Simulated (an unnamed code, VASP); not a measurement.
## SnSe2: VASP beside the unnamed code

Aim: how closely do two programs agree when they are given the same cell, functional and k mesh? The cell is taken from a series of runs on this material, whose earlier steps may have relaxed, scaled, displaced or heated it; both programs get it as it stands.

Program: the unnamed code. Level of theory: plane waves, with VASP 6.6.1 beside it; PBE. Results are calculated unless marked as measured.

## (1) The structure

The cell holds 3 atoms: 1 Sn and 2 Se. Cell: a = 3.794 Å, b = 3.794 Å, c = 30.460 Å, α = 90.0°, β = 90.0°, γ = 120.0°. Vacuum lies along c.

## (2) the unnamed code: zone-centre phonons, PBE, pair 1

The unnamed code runs on its PAW soft_1 files.

Second derivatives magnify differences that forces hide, and they need a tight electronic threshold.

File input.yaml:

```yaml
crystal:
  lattice:
    - [3.794194891, 0.0, 0.0]
    - [-1.8970974455, 3.2858691626, 0.0]
    - [0.0, 0.0, 30.46]
  atoms:
    - { symbol: Sn, position: [0.3333333333, 0.6666666667, 0.3282994091] }
    - { symbol: Se, position: [0.6666666667, 0.3333333333, 0.3849452767] }
    - { symbol: Se, position: [0.6666666667, 0.3333333333, 0.2716535414] }
  periodic: [true, true, false]
kpoints:
  mp_grid: { grid: [12, 12, 1] }
hamiltonian:
  xc: pbe
  pseudopotentials: { kind: paw, paw: { folder: soft_1 } }
scf:
  occupations: { method: gaussian, width: 0.1 }
output:
  eigenvalues: true
phonons:
  method: dfpt
```

Started as:

```bash
$ dft run input.yaml --threads 4 --pin off --max-ram 16384MiB --backend cpu --events-out ev --progress --plain --runs-dir out
```

Numbers of over 12 decimals in the logs are rounded to 6 here.

What it wrote:

```text
Warning: crystal.symmetry: narrowed to the stabiliser of the run's FFT grids — unitary ops 12 → 6. A phonons.method: dfpt run fills in the rows of the dynamical matrix that it does not solve by its symmetry operations, which is exact only for operations that map its FFT grids onto themselves: filled in by any other, the frequencies could depend on the order in which like atoms are typed, or, by more than the grids' own error, on where the crystal sits among the grids' points. Excluded: 6 operations. The run can therefore solve more perturbations, solve them on more k-points, or both, and cost more. [rest of the remark cut]
Engine: dft, aarch64-unknown-linux-gnu
Pseudopotentials: kind: paw
Pseudopotential: Sn, paw, valence charge 14, recommended cutoff 420 eV (normal), soft_1/Sn.paw
Pseudopotential: Se, paw, valence charge 16, recommended cutoff 420 eV (normal), soft_1/Se.paw
Functional definition: PBE
  parameter kappa = 0.804
  parameter beta = 0.066725
  exchange = pbe_x(kappa = kappa, mu = beta*pi^2/3)
  correlation = pbe_c(beta = beta)
Crystal: 3 atoms, lattice volume = 379.752 Å³
Basis set: ecut = 420 eV, 7445 PW (Γ), exchange–correlation on 54×54×432 points (8 copies of the dense FFT grid, shifted against one another)
Bands: 28, of which v1, the nominal top of the filled ones, is band 23 counted from 1 (22 counted from 0)
Symmetry: 12 space group operations
k-points: 43 of 144 (irreducible under 2 space group operations, time reversal used)
Non-local potential: Sn, projectors of the file, l = 0: 2, l = 1: 2, l = 2: 2, l = 3: 1
Non-local potential: Se, projectors of the file, l = 0: 2, l = 1: 2, l = 2: 3, l = 3: 1
PAW form: soft (Blöchl's): semilocal exchange-correlation on the pseudo side does not see the compensation charge
PAW one-centre angular grid: Sn, 590 points (default); XC on 64 Gauss nodes
PAW one-centre angular grid: Se, 590 points (default); XC on 64 Gauss nodes
Initial density: superposition of atomic densities (neutral atoms: chi_scale 0, normalization atom)
Initial wavefunctions: pseudopotential atomic-orbital guess
Functional: x = pbe(κ = 0.804, μ = 0.219515), c = pbe(β = 0.066725)
iter 1 solved again at ethr=2.96e-3 eV; its pass at ethr=3.10e-3 eV (dr2=1.36e0 eV) is discarded
SCF iter   1: F=—  HF=-16963.075479 eV  |F-HF|=—  |Δ(HF+E_count)|=         —  Δρ=1.40e-2  dr2=1.38e0  ethr=2.96e-3  ⟨swp⟩=1.1  Hψ=9371  notcnv=0
preconditioner: auto → Resta (q_TF=auto, 1.919 Å⁻¹)  ε∞=1.6  [insulator: Δε(μ)=0.372 eV  Ē_g=9.545 eV  σ=0.100 eV  W_gap=0.99  n_scr=24 (ndim 8)  ℏωp=7.6 eV  f_vac=0.762  D(μ)=0.01/eV (n_scr^D=0)  ε∞_Penn≈1.6  vacuum switching on, ρ_ref=6.6e-3 e/Å³]
SCF iter   2: F=—  HF=-16962.734780 eV  |F-HF|=—  |Δ(HF+E_count)|=   3.41e-1  Δρ=6.00e-3  dr2=2.14e-1  ethr=2.96e-3  ⟨swp⟩=4.1  Hψ=2260  notcnv=0
preconditioner: auto → LDOS  [insulator: Δε(μ)=0.145 eV  Ē_g=9.278 eV  σ=0.100 eV  W_gap=0.53  n_scr=24 (ndim 8)  ℏωp=7.6 eV  f_vac=0.764  D(μ)=0.78/eV (n_scr^D=4)  ε∞_Penn≈1.7  β→1.0]
SCF iter   3: F=—  HF=-16962.712105 eV  |F-HF|=—  |Δ(HF+E_count)|=   2.27e-2  Δρ=2.63e-3  dr2=8.27e-2  ethr=4.65e-4  ⟨swp⟩=4.2  Hψ=3220  notcnv=0  defer=35
SCF iter   4: F=—  HF=-16962.696391 eV  |F-HF|=—  |Δ(HF+E_count)|=   1.57e-2  Δρ=7.01e-4  dr2=4.18e-3  ethr=1.80e-4  ⟨swp⟩=3.1  Hψ=1857  notcnv=0  defer=35
SCF iter   5: F=—  HF=-16962.695794 eV  |F-HF|=—  |Δ(HF+E_count)|=   5.97e-4  Δρ=1.49e-4  dr2=5.03e-5  ethr=9.08e-6  ⟨swp⟩=3.1  Hψ=1895  notcnv=0  defer=35
SCF iter   6: F=—  HF=-16962.695819 eV  |F-HF|=—  |Δ(HF+E_count)|=   2.51e-5  Δρ=5.11e-5  dr2=7.06e-6  ethr=1.09e-7  ⟨swp⟩=3.4  Hψ=2581  notcnv=0  defer=35
SCF iter   7: F=—  HF=-16962.695828 eV  |F-HF|=—  |Δ(HF+E_count)|=   9.14e-6  Δρ=7.17e-6  dr2=1.26e-7  ethr=1.53e-8  ⟨swp⟩=3.8  Hψ=2500  notcnv=0  defer=35
SCF iter   8: F=—  HF=-16962.695869 eV  |F-HF|=—  |Δ(HF+E_count)|=   4.06e-5  Δρ=1.59e-6  dr2=6.78e-9  ethr=2.74e-10  ⟨swp⟩=3.5  Hψ=2664  notcnv=0  defer=35
SCF iter   9: F=—  HF=-16962.695869 eV  |F-HF|=—  |Δ(HF+E_count)|=   1.77e-8  Δρ=3.98e-7  dr2=5.69e-10  ethr=1.47e-11  ⟨swp⟩=2.9  Hψ=2120  notcnv=0  defer=35
SCF iter  10: F=—  HF=-16962.695869 eV  |F-HF|=—  |Δ(HF+E_count)|=  5.46e-11  Δρ=4.57e-8  dr2=1.84e-11  ethr=1.24e-12  ⟨swp⟩=3.9  Hψ=2880  notcnv=0  defer=35
SCF iter  11: F=-16962.695869 eV  HF=-16962.695869 eV  |F-HF|=3.64e-12  |Δ(HF+E_count)|=  2.00e-10  Δρ=6.47e-9  dr2=2.86e-13  ethr=1.00e-12  ⟨swp⟩=18.6  Hψ=8076  notcnv=0
SCF 1 converged in 11 iterations: F = -16962.695869 eV  dr2 = 2.86e-13
  greatest PAW one-centre occupation: 1.000 electrons in one spin orbital (limit 2), on the Se atom at site 1 (counted from 0), in its partial waves of l = 2
DFPT response loops at Γ: preconditioner auto → none (partly filled bands, converged f_vac=0.765); β = 0.50; Broyden in place of MSR1
SCF converged after 11 iterations
Free energy (F): -16962.695869 eV
Harris-Foulkes:  -16962.695869 eV  (|F-HF|=3.64e-12)
Internal energy: -16962.692433 eV  (E = F + TS)
E sigma→0 (E₀):  -16962.694151 eV
Entropy (-TS):   -0.003436 eV (-1.145 meV/atom)
Fermi energy:    -5.630714 eV
--- Per-component energies (eV) ---
  E_band       = -1503.643224
  E_kinetic    = 387.968727
  E_local      = -96599.423170  (includes V_loc(G=0)·N_el)
  E_nonlocal   = -563.622591
  E_hartree    = 48116.531295
  E_xc         = -294.273994
  E_vxc        = -258.680409  (∫ρ·V_xc dr)
  E_paw        = -8631.542356  (= ΣΔE_a)
  E_vpaw       = -702.947852  (= ΣTr[D̂ρ^β])
  E_aug_tail   = -0.000443  (compensation charges beyond the density's cutoff)
  E_ewald      = 40621.670099
  E_smearing   = -0.003436  (= −TS)
  E_closure    = 0.000000  (closes the sum)
  Σ components = -16962.695869   (vs F -16962.695869, Δ=0.00e0)
--- Band table (eV; the first three rows and the last of 43) ---
  k-point 0: bands = [... 19 lower, -6.4592, -6.4592, -5.6543, -5.6543, -5.1513, -2.1124, -1.5615, -1.5615, ... 1 higher]
  k-point 1: bands = [... 19 lower, -7.1121, -6.5941, -6.0575, -5.7092, -4.6856, -1.8724 (-1.8724°), -1.7108 (-1.7108°), -1.4129, ... 1 higher]
  k-point 2: bands = [... 19 lower, -7.4919, -6.9208, -6.6825, -5.8522, -4.3392, -2.3351, -1.0983 (-1.0982°), -1.0459, ... 1 higher]
  k-point 42: bands = [... 19 lower, -9.2137, -9.0609, -7.3834, -6.1420, -4.7240, -2.8040, -0.7210, -0.1937, ... 1 higher]
  ° read free of the cell's end (the report's vacuum.weakly_bound_levels)
--- Phonons (Γ-DFPT): 6 representative perturbations + reference, on 43 of 144 k-points (Σ response iterations 23) ---
  ASR residual: 1.077e-4 → 0.000e0 eV/Å²; symmetrization residual: 2.931e-5 eV/Å²
  The last average, over the group as it would stand without the narrowing to the FFT grids, took up to 8.049e-6 eV/Å² of the zone centre's force constants
  ASR residual per site (eV/Å²): 1.08e-4 1.50e-6 4.33e-5
  Γ frequencies (cm⁻¹): -85.33 -85.33 0.00 0.00 0.00 130.19 130.19 199.13 229.71
  non-analytic LO–TO correction: not included (Born effective charges unavailable; polar crystals: no LO–TO splitting at Γ)
```

The job ended after 99 s (4 threads of Arm Neoverse V1, shared host; peak memory 1.8 GiB).

The column dr2 measures how far the density is from self-consistency, as an energy; F and HF (Harris–Foulkes) agree once it is small.

(Part 1 of 3 ends here.)

[Lines on the potential files, build, host, timing and source positions are cut from VASP's logs without a mark.]

[Logs are printed without paths, hosts, clocks, repeated set-up lines and the standing remarks that a program may print on its own settings, such as how far it seeks lower states.]

[Hosts, paths, dates, database ids (printed as entryN), source tags and the programs' standing remarks are cut or masked in the printed files.]

[VASP runs that did not converge can be left out without a line of their own.]
